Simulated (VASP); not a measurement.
# TePb (Fm-3m) in VASP: notebook

The runs below take TePb through G0W0 quasiparticle levels, with PBE.

Program: VASP 6.6.1. These are calculated values, not measurements. Logs are shortened: lines on timing, memory, paths and dates and some standing lists are left out, and cuts for length are marked.

## (1) The cell of the first run

The structure is cubic, space group Fm-3m (No. 225). Conventional cell: a = 6.536 Å, b = 6.536 Å, c = 6.536 Å, α = 90.00°, β = 90.00°, γ = 90.00°. Pb (site symmetry m-3m) has 6 Te at 3.27 Å within 4.3 Å. Te (site symmetry m-3m) has 6 Pb at 3.27 Å within 4.3 Å.

## (2) G0W0 quasiparticle levels, PBE

POSCAR

```
TePb
1.0
    0.0000000000      3.2678368520      3.2678368520
    3.2678368520      0.0000000000      3.2678368520
    3.2678368520      3.2678368520      0.0000000000
Pb Te
1 1
Direct
    0.0000000000      0.0000000000      0.0000000000
    0.5000000000      0.5000000000      0.5000000000
```

INCAR.step1

```
SYSTEM = TePb
ALGO     = Normal         ! electronic algorithm
EDIFF    = 1E-8           ! SCF threshold, eV
ENCUT    = 500            ! plane-wave cutoff, eV
GGA      = PE             ! functional
ISMEAR   = 0              ! smearing method
LASPH    = .TRUE.         ! aspherical terms in the spheres
LCHARG   = .FALSE.        ! write CHGCAR
LREAL    = .FALSE.        ! projectors in reciprocal space
LWAVE    = .TRUE.         ! write WAVECAR
NELM     = 80             ! most SCF steps
PREC     = Accurate       ! precision mode
SIGMA    = 0.01           ! smearing width, eV
```

INCAR.step2

```
SYSTEM = TePb
ALGO     = Exact          ! electronic algorithm
EDIFF    = 1E-8           ! SCF threshold, eV
ENCUT    = 500            ! plane-wave cutoff, eV
GGA      = PE             ! functional
ISMEAR   = 0              ! smearing method
ISTART   = 1            
LASPH    = .TRUE.         ! aspherical terms in the spheres
LCHARG   = .FALSE.        ! write CHGCAR
LOPTICS  = .TRUE.         ! frequency-dependent dielectric function
LREAL    = .FALSE.        ! projectors in reciprocal space
LWAVE    = .TRUE.         ! write WAVECAR
NBANDS   = 41             ! bands
NELM     = 1              ! most SCF steps
PREC     = Accurate       ! precision mode
SIGMA    = 0.01           ! smearing width, eV
```

INCAR.step3

```
SYSTEM = TePb
ALGO     = EVGW0          ! electronic algorithm
EDIFF    = 1E-8           ! SCF threshold, eV
ENCUT    = 500            ! plane-wave cutoff, eV
ENCUTGW  = 100.0          ! cutoff of the response function
GGA      = PE             ! functional
ISMEAR   = 0              ! smearing method
ISTART   = 1            
LASPH    = .TRUE.         ! aspherical terms in the spheres
LCHARG   = .FALSE.        ! write CHGCAR
LREAL    = .FALSE.        ! projectors in reciprocal space
LWAVE    = .FALSE.        ! write WAVECAR
NBANDS   = 41             ! bands
NBANDSGW = 19           
NELMGW   = 1            
NOMEGA   = 48             ! frequency points
PREC     = Accurate       ! precision mode
PRECFOCK = Fast         
SIGMA    = 0.01           ! smearing width, eV
```

KPOINTS

```
k-points
0
G
  2 2 2
  0 0 0
```

Potentials or basis: VASP PAW PBE potentials, release 64 (Pb_d_GW, Te_GW).

Command:

```bash
$ cat potpaw_PBE.64/Pb_d_GW/POTCAR potpaw_PBE.64/Te_GW/POTCAR > POTCAR
$ cp INCAR.step1 INCAR
$ mpirun -np 1 vasp_std > vasp.out
$ cp INCAR.step2 INCAR
$ mpirun -np 1 vasp_std > vasp.out
$ cp INCAR.step3 INCAR
$ mpirun -np 1 vasp_std > vasp.out
```

OUTCAR:

```text
SYSTEM = TePb
   EDIFF = 1E-8
   ENCUT = 500
   ENCUTGW = 100.0
   GGA = PE
   ISMEAR = 0
   ISTART = 1
   LASPH = .TRUE.
   LREAL = .FALSE.
   NELMGW = 1
   PREC = Accurate
   PRECFOCK = Fast

 ion  position               nearest neighbor table
   1  0.000  0.000  0.000-   2 3.27   2 3.27   2 3.27   2 3.27   2 3.27   2 3.27
   2  0.500  0.500  0.500-   1 3.27   1 3.27   1 3.27   1 3.27   1 3.27   1 3.27

  LATTYP: Found a face centered cubic cell.
 ALAT       =     6.5356737040

  Lattice vectors:

 A1 = (   0.0000000000,   3.2678368520,   3.2678368520)
 A2 = (   3.2678368520,   0.0000000000,   3.2678368520)
 A3 = (   3.2678368520,   3.2678368520,   0.0000000000)

Analysis of symmetry for initial positions (statically):
=====================================================================
 Subroutine PRICEL returns:
 Original cell was already a primitive cell.

 Routine SETGRP: Setting up the symmetry group for a
 face centered cubic supercell.

 Subroutine GETGRP returns: Found 48 space group operations
 (whereof 48 operations were pure point group operations)
 out of a pool of 48 trial point group operations.

The static configuration has the point symmetry O_h .

Analysis of symmetry for dynamics (positions and initial velocities):
=====================================================================
 Subroutine PRICEL returns:
 Original cell was already a primitive cell.

 Routine SETGRP: Setting up the symmetry group for a
 face centered cubic supercell.

 Subroutine GETGRP returns: Found 48 space group operations
 (whereof 48 operations were pure point group operations)
 out of a pool of 48 trial point group operations.

The dynamic configuration has the point symmetry O_h .

 Subroutine INISYM returns: Found 48 space group operations
 (whereof 48 operations are pure point group operations),
 and found     1 'primitive' translations

----------------------------------------------------------------------------------------

                                     Primitive cell

  volume of cell :      69.7929

  direct lattice vectors                    reciprocal lattice vectors
     0.000000000  3.267836852  3.267836852    -0.153006415  0.153006415  0.153006415
     3.267836852  0.000000000  3.267836852     0.153006415 -0.153006415  0.153006415
     3.267836852  3.267836852  0.000000000     0.153006415  0.153006415 -0.153006415

  length of vectors
     4.621419196  4.621419196  4.621419196     0.265014884  0.265014884  0.265014884

  position of ions in fractional coordinates (direct lattice)
     0.000000000  0.000000000  0.000000000
     0.500000000  0.500000000  0.500000000

  ion indices of the primitive-cell ions
   primitive index   ion index
                 1           1
                 2           2

----------------------------------------------------------------------------------------

 KPOINTS: k-points

Automatic generation of k-mesh.
 Grid dimensions read from file:
 generate k-points for:    2    2    2

 Generating k-lattice:

  Cartesian coordinates                     Fractional coordinates (reciprocal lattice)
    -0.076503207  0.076503207  0.076503207     0.500000000  0.000000000  0.000000000
     0.076503207 -0.076503207  0.076503207     0.000000000  0.500000000  0.000000000
     0.076503207  0.076503207 -0.076503207     0.000000000  0.000000000  0.500000000

  Length of vectors
     0.132507442  0.132507442  0.132507442

  Shift w.r.t. Gamma in fractional coordinates (k-lattice)
     0.000000000  0.000000000  0.000000000

 Subroutine IBZKPT returns following result:
 ===========================================

 Found      3 irreducible k-points:

 Following reciprocal coordinates:
            Coordinates               Weight
  0.000000  0.000000  0.000000      1.000000
  0.500000  0.000000  0.000000      4.000000
  0.500000  0.500000  0.000000      3.000000
   k-points           NKPTS =      3   k-points in BZ     NKDIM =      8   number of bands    NBANDS=     41
   number of dos      NEDOS =    301   number of ions     NIONS =      2
   total plane-waves  NPLWV =  46656
   dimension x,y,z NGX =    36 NGY =   36 NGZ =   36
   dimension x,y,z NGXF=    72 NGYF=   72 NGZF=   72
   ions per type =               1   1
   NGX,Y,Z   is equivalent  to a cutoff of  12.95, 12.95, 12.95 a.u.
   NGXF,Y,Z  is equivalent  to a cutoff of  25.90, 25.90, 25.90 a.u.
 SYSTEM =  TePb
   PREC   = accura    normal or accurate (medium, high low for compatibility)
   ISTART =      1    job   : 0-new  1-cont  2-samecut
   ICHARG =      0    charge: 1-file 2-atom 10-const
   ISPIN  =      1    spin polarized calculation?
   LNONCOLLINEAR =      F non collinear calculations
   LSORBIT =      F    spin-orbit coupling
   LASPH  =      T    aspherical Exc in radial PAW
   ENCUT  =  500.0 eV  36.75 Ry    6.06 a.u.   8.43  8.43  8.43*2*pi/ulx,y,z
   NELM   =     60;   NELMIN=  2; NELMDL=  0     # of ELM steps
   EDIFF  = 0.1E-07   stopping-criterion for ELM
   LREAL  =      F    real-space projection
   EDIFFG = 0.1E-06   stopping-criterion for IOM
   NSW    =      0    number of steps for IOM
   IBRION =     -1    ionic relax: 0-MD 1-quasi-New 2-CG
   NFREE  =      0    steps in history (QN), initial steepest desc. (CG)
   ISIF   =      0    stress and relaxation
   ISYM   =      3    0-nonsym 1-usesym 2-fastsym
   POTIM  = 0.5000    time-step for ionic-motion
   TEBEG  =    0.0;   TEEND  =   0.0 temperature during run
   PSTRESS=    0.0 pullay stress
   NELECT =      22.0000    total number of electrons
   NUPDOWN=      -1.0000    fix difference up-down
   EMIN   =  10.00;   EMAX   =-10.00  energy-range for DOS
   EFERMI =   0.00;   METHOD = LEGACY
   ISMEAR =     0;   SIGMA  =   0.01  broadening in eV -4-tet -1-fermi 0-gaus
   EFERMI_NEDOS =   21; number of points for ismear=-14 and -15
   IALGO  =     38    algorithm
   IMIX   =      4    mixing-type and parameters
     AMIX     =   0.40;   BMIX     =  1.00
     AMIX_MAG =   1.60;   BMIX_MAG =  1.00
  volume/ion in A,a.u.               =      34.90       235.49
  Fermi-wavevector in a.u.,A,eV,Ry     =   1.114154  2.105446 16.889455  1.241340
  Thomas-Fermi vector in A             =   2.250746
   LORBIT       =      0    0 simple, 1 ext, 2 COOP (PROOUT), +10 PAW based schemes
   GGA     = PE    functional components
   LHFCALC =     T    Hartree Fock is set to
   PRECFOCK=fast      Normal, Fast or Accurate (Low or Medium for compatibility)
   ENCUT4O =  -1.0   cutoff for four orbital integrals eV
   NKREDX  =     1    reduce k-point grid by
   NKREDY  =     1    reduce k-point grid by
   NKREDZ  =     1    reduce k-point grid by
   AEXX    =    1.0000 exact exchange contribution
   HFSCREEN=    0.0000 screening length (either q_TF or 0.3 A-1)
   HFSCREENC=   0.0000 screening length for correlation (either q_TF or 0.3 A-1)
   ENCUTFOCK=  -1.0 apply spherical cutoff to Coloumb kernel
   IVDW    =     0    specifies the selected vdW correction
   LEPSILON=     F    determine dielectric tensor
   LRPA    =     F    only Hartree local field effects (RPA)
   LRPAFORCE           =     F    calculate RPA forces
   ENCUTGW             = 100.0    cutoff for response function in eV
   ENCUTGWSOFT         =  80.0    soft cutoff for Coulomb kernel in GW response function in eV
   ENCUTLF             =  -1.0    cutoff for local field effects
   NELMGW              =     1    number of iterations in solving QP/BSE equation
   NELMHF              =     1    number of iterations in the inner HF iteration
   NKREDLFX            =     1    NKREDLFY  =   1   NKREDLFZ  =   1
 non-spin polarized calculation
 Gauss-broadening in eV      SIGMA  =   0.01
  energy-cutoff  :      500.00
  volume of cell :       69.79
 maximum number of plane-waves:      1807
 NGX is ok and might be reduce to    36
  NGX = 18; NGY = 18; NGZ = 18
   NGX = 17   NGY = 17   NGZ = 17
 maximum number of plane-waves:       169
 NGX is ok and might be reduce to    16

 QP shifts <psi_nk| G(iteration)W_0 |psi_nk>: iteration 1
 for sc-GW calculations column KS-energies equals QP-energies in previous step
 and V_xc(KS)=  KS-energies - (<T + V_ion + V_H > + <T+V_H+V_ion>^1  + <V_x>^1)

 k-point   1 :       0.0000    0.0000    0.0000
  band No.  KS-energies  QP-energies   sigma(KS)   V_xc(KS)     V^pw_x(r,r')   Z            occupation Imag(sigma)

      1    -135.9586    -163.6148     -29.4392       5.4444     -36.1981       0.7928       2.0000       1.0855
      2     -13.2739     -21.5957     -20.0299      -9.8446     -25.2890       0.8170       2.0000       0.9945
      3     -13.2739     -21.5957     -20.0299      -9.8446     -25.2890       0.8170       2.0000       0.9945
      4     -13.2739     -21.5957     -20.0299      -9.8446     -25.2890       0.8170       2.0000       0.9945
      5     -13.2701     -21.5498     -20.0435      -9.8762     -25.3712       0.8143       2.0000       1.0184
      6     -13.2701     -21.5498     -20.0435      -9.8762     -25.3712       0.8143       2.0000       1.0184
[... 11 lines left out ...]
     18      11.2006      11.6674      -7.1569      -7.7061      -3.2582       0.8500       0.0000      -0.6953
     19      11.2077      11.4858      -5.7968      -6.1258      -1.5761       0.8453       0.0000      -0.7626

 k-point   2 :       0.5000    0.0000    0.0000
  band No.  KS-energies  QP-energies   sigma(KS)   V_xc(KS)     V^pw_x(r,r')   Z            occupation Imag(sigma)

      1    -135.9585    -163.6710     -29.4392       5.4456     -36.1981       0.7944       2.0000       1.0855
      2     -13.2835     -21.5905     -20.0313      -9.8685     -25.3512       0.8174       2.0000       1.0268
      3     -13.2835     -21.5905     -20.0313      -9.8685     -25.3512       0.8174       2.0000       1.0268
      4     -13.2715     -21.5812     -20.0358      -9.8444     -25.2898       0.8154       2.0000       0.9935
      5     -13.2576     -21.5816     -20.0615      -9.8571     -25.3314       0.8157       2.0000       0.9950
      6     -13.2576     -21.5816     -20.0615      -9.8571     -25.3314       0.8157       2.0000       0.9950
[... 11 lines left out ...]
     18      13.1115      13.9991      -7.4213      -8.4758      -3.4058       0.8417       0.0000      -0.7599
     19      14.2375      14.7826      -7.1525      -7.7939      -2.7930       0.8500       0.0000      -0.9719

 k-point   3 :       0.5000    0.5000    0.0000
  band No.  KS-energies  QP-energies   sigma(KS)   V_xc(KS)     V^pw_x(r,r')   Z            occupation Imag(sigma)

      1    -135.9584    -163.6066     -29.4392       5.4460     -36.1981       0.7925       2.0000       1.0855
      2     -13.3147     -21.5674     -19.9533      -9.8790     -25.3176       0.8192       2.0000       1.0704
      3     -13.2819     -21.5899     -20.0154      -9.8402     -25.2714       0.8165       2.0000       0.9948
      4     -13.2607     -21.5586     -20.0593      -9.8792     -25.3870       0.8151       2.0000       1.0181
      5     -13.2522     -21.5643     -20.0672      -9.8525     -25.3193       0.8137       2.0000       0.9868
      6     -13.2522     -21.5643     -20.0672      -9.8525     -25.3193       0.8137       2.0000       0.9868
[... 11 lines left out ...]
     18      14.6366      15.4346      -7.0357      -7.9730      -2.8831       0.8514       0.0000      -0.9287
     19      15.3083      16.3241      -6.5800      -7.7779      -2.2041       0.8479       0.0000      -0.9395
```

It took 43 s on 1 thread of Intel Xeon 6975P-C (Granite Rapids), shared host; peak memory 0.6 GiB.

What came out:

```yaml
Quasiparticle_gap: 1.24 eV
Least_direct_quasiparticle_gap: 1.24 eV
Band_gap_of_the_starting_levels_on_the_mesh: 0.65 eV
Least_direct_gap_of_the_starting_levels_on_the_mesh: 0.65 eV
```

Caveat: the k points lie up to 0.83 Å⁻¹ apart; screening cutoff and mesh are small and nothing is extrapolated, so the quasiparticle values aren't converged; spin-orbit coupling is left out, which moves the levels of the heavy elements.

## (3) G0W0 quasiparticle levels, PBE

POSCAR is that of step 2.

INCAR.step1

```
PREC = Accurate ; ENCUT = 500
EDIFF = 1E-8 ; ISMEAR = 0
SIGMA = 0.01 ; LREAL = F
LASPH = T ; NELM = 80
ALGO = Normal ; LWAVE = T
LCHARG = F ; GGA = PE
```

INCAR.step2

```
PREC = Accurate ; ENCUT = 500
EDIFF = 1E-8 ; ISMEAR = 0
SIGMA = 0.01 ; LREAL = F
LASPH = T ; NELM = 1
ALGO = Exact ; LWAVE = T
LCHARG = F ; GGA = PE
NBANDS = 131 ; LOPTICS = T
ISTART = 1
```

INCAR.step3

```
PREC = Accurate ; ENCUT = 500
EDIFF = 1E-8 ; ISMEAR = 0
SIGMA = 0.01 ; LREAL = F
LASPH = T ; ALGO = EVGW0
LWAVE = F ; LCHARG = F
GGA = PE ; NELMGW = 1
NBANDS = 131 ; ENCUTGW = 150.0
NOMEGA = 48 ; PRECFOCK = Fast
ISTART = 1 ; NBANDSGW = 19
```

KPOINTS

```
Automatic mesh
0
Gamma
  2 2 2
```

Potentials or basis: VASP PAW PBE potentials, release 64 (Pb_d_GW, Te_GW).

Command:

```bash
$ cat potpaw_PBE.64/Pb_d_GW/POTCAR potpaw_PBE.64/Te_GW/POTCAR > POTCAR
$ cp INCAR.step1 INCAR
$ mpirun -np 1 vasp_std > vasp.out
$ cp INCAR.step2 INCAR
$ mpirun -np 1 vasp_std > vasp.out
$ cp INCAR.step3 INCAR
$ mpirun -np 1 vasp_std > vasp.out
```

OUTCAR:

```text
PREC = Accurate
   ENCUT = 500
   EDIFF = 1E-8
   ISMEAR = 0
   LREAL = F
   LASPH = T
   GGA = PE
   NELMGW = 1
   ENCUTGW = 150.0
   PRECFOCK = Fast
   ISTART = 1

 ion  position               nearest neighbor table
   1  0.000  0.000  0.000-   2 3.27   2 3.27   2 3.27   2 3.27   2 3.27   2 3.27
   2  0.500  0.500  0.500-   1 3.27   1 3.27   1 3.27   1 3.27   1 3.27   1 3.27

  LATTYP: Found a face centered cubic cell.
 ALAT       =     6.5356737040

  Lattice vectors:

 A1 = (   0.0000000000,   3.2678368520,   3.2678368520)
 A2 = (   3.2678368520,   0.0000000000,   3.2678368520)
 A3 = (   3.2678368520,   3.2678368520,   0.0000000000)

Analysis of symmetry for initial positions (statically):
=====================================================================
 Subroutine PRICEL returns:
 Original cell was already a primitive cell.

 Routine SETGRP: Setting up the symmetry group for a
[... 115 lines left out ...]
   IALGO  =     38    algorithm
   IMIX   =      4    mixing-type and parameters
     AMIX     =   0.40;   BMIX     =  1.00
     AMIX_MAG =   1.60;   BMIX_MAG =  1.00
  volume/ion in A,a.u.               =      34.90       235.49
  Fermi-wavevector in a.u.,A,eV,Ry     =   1.114154  2.105446 16.889455  1.241340
  Thomas-Fermi vector in A             =   2.250746
   LORBIT       =      0    0 simple, 1 ext, 2 COOP (PROOUT), +10 PAW based schemes
   GGA     = PE    functional components
   LHFCALC =     T    Hartree Fock is set to
   PRECFOCK=fast      Normal, Fast or Accurate (Low or Medium for compatibility)
   ENCUT4O =  -1.0   cutoff for four orbital integrals eV
   NKREDX  =     1    reduce k-point grid by
   NKREDY  =     1    reduce k-point grid by
   NKREDZ  =     1    reduce k-point grid by
   AEXX    =    1.0000 exact exchange contribution
   HFSCREEN=    0.0000 screening length (either q_TF or 0.3 A-1)
   HFSCREENC=   0.0000 screening length for correlation (either q_TF or 0.3 A-1)
   ENCUTFOCK=  -1.0 apply spherical cutoff to Coloumb kernel
   IVDW    =     0    specifies the selected vdW correction
   LEPSILON=     F    determine dielectric tensor
   LRPA    =     F    only Hartree local field effects (RPA)
   LRPAFORCE           =     F    calculate RPA forces
   ENCUTGW             = 150.0    cutoff for response function in eV
   ENCUTGWSOFT         = 120.0    soft cutoff for Coulomb kernel in GW response function in eV
   ENCUTLF             =  -1.0    cutoff for local field effects
   NELMGW              =     1    number of iterations in solving QP/BSE equation
   NELMHF              =     1    number of iterations in the inner HF iteration
   NKREDLFX            =     1    NKREDLFY  =   1   NKREDLFZ  =   1
 non-spin polarized calculation
 Gauss-broadening in eV      SIGMA  =   0.01
  energy-cutoff  :      500.00
  volume of cell :       69.79
 maximum number of plane-waves:      1807
 NGX is ok and might be reduce to    36
  NGX = 18; NGY = 18; NGZ = 18
   NGX = 17   NGY = 17   NGZ = 17
 maximum number of plane-waves:       302

 QP shifts <psi_nk| G(iteration)W_0 |psi_nk>: iteration 1
 for sc-GW calculations column KS-energies equals QP-energies in previous step
 and V_xc(KS)=  KS-energies - (<T + V_ion + V_H > + <T+V_H+V_ion>^1  + <V_x>^1)

 k-point   1 :       0.0000    0.0000    0.0000
  band No.  KS-energies  QP-energies   sigma(KS)   V_xc(KS)     V^pw_x(r,r')   Z            occupation Imag(sigma)

      1    -135.9586    -162.9266     -28.6615       5.4444     -36.1981       0.7907       2.0000       1.1135
      2     -13.2739     -21.9115     -20.4599      -9.8446     -25.2890       0.8137       2.0000       0.9629
      3     -13.2739     -21.9115     -20.4599      -9.8446     -25.2890       0.8137       2.0000       0.9629
      4     -13.2739     -21.9115     -20.4599      -9.8446     -25.2890       0.8137       2.0000       0.9629
      5     -13.2701     -21.8744     -20.4901      -9.8762     -25.3712       0.8107       2.0000       0.9827
      6     -13.2701     -21.8744     -20.4901      -9.8762     -25.3712       0.8107       2.0000       0.9827
[... 44 lines left out ...]
      5     -13.2522     -21.8743     -20.4947      -9.8525     -25.3193       0.8102       2.0000       0.9558
      6     -13.2522     -21.8743     -20.4947      -9.8525     -25.3193       0.8102       2.0000       0.9558
[... 11 lines left out ...]
     18      14.6366      14.8700      -7.6964      -7.9730      -2.8831       0.8438       0.0000      -0.9489
     19      15.3083      15.7520      -7.2498      -7.7779      -2.2041       0.8402       0.0000      -0.9604
```

Run time: 61 s. Hardware: 1 thread of AMD EPYC 9R45 (Zen 5), shared host; peak memory 0.58 GiB.

Results:

```yaml
Quasiparticle_gap: 1.39 eV
Least_direct_quasiparticle_gap: 1.39 eV
Band_gap_of_the_starting_levels_on_the_mesh: 0.65 eV
Least_direct_gap_of_the_starting_levels_on_the_mesh: 0.65 eV
```

Caveat: the k points lie up to 0.83 Å⁻¹ apart; screening cutoff and mesh are small and nothing is extrapolated, so the quasiparticle values aren't converged; spin-orbit coupling is left out, which moves the levels of the heavy elements.

A closer look at the VASP input:

The output of the VASP runs behind these results holds a warning:

```
Automatic setting of frequency mesh for GW failed. Frequency mesh
properly not suitable for determining QP energies. Consider
increasing number of kpoints.
```

The frequency grid is too coarse. The warning speaks of k-points, but it appears when OMEGAMAX/NOMEGA is more than about half the Kohn–Sham gap, and a denser frequency grid ends it on the same k mesh.

The runs in the next table were repeated with the change shown and all else as before, and then once more to test whether that is enough. The warning no longer appears.

| run | change | quantity | first run | second run | third run |
| --- | --- | --- | --- | --- | --- |
| TePb, PBE, 2×2×2 mesh, NBANDS 41, ENCUTGW 100 | NOMEGA 48 → 112, OMEGAMAX default → 30, then NOMEGA 208 | quasiparticle gap (eV) | 1.24 | 0.90 | 0.90 |
| TePb, PBE, 2×2×2 mesh, NBANDS 131, ENCUTGW 150 | NOMEGA 48 → 112, OMEGAMAX default → 30, then NOMEGA 208 | quasiparticle gap (eV) | 1.39 | 1.08 | 1.07 |

The first change moves the values by up to 0.34 eV, and the next by up to 0.01 eV, which is a guide to the uncertainty that this setting still leaves. The k mesh, the bands and the response cutoff are unchanged, so this says nothing about their convergence.

All runs used VASP 6.6.1, the later ones in a build with local bug fixes that don't change this comparison. The second runs took 64 s to 92 s each on one core of an Intel Xeon, on a shared host.
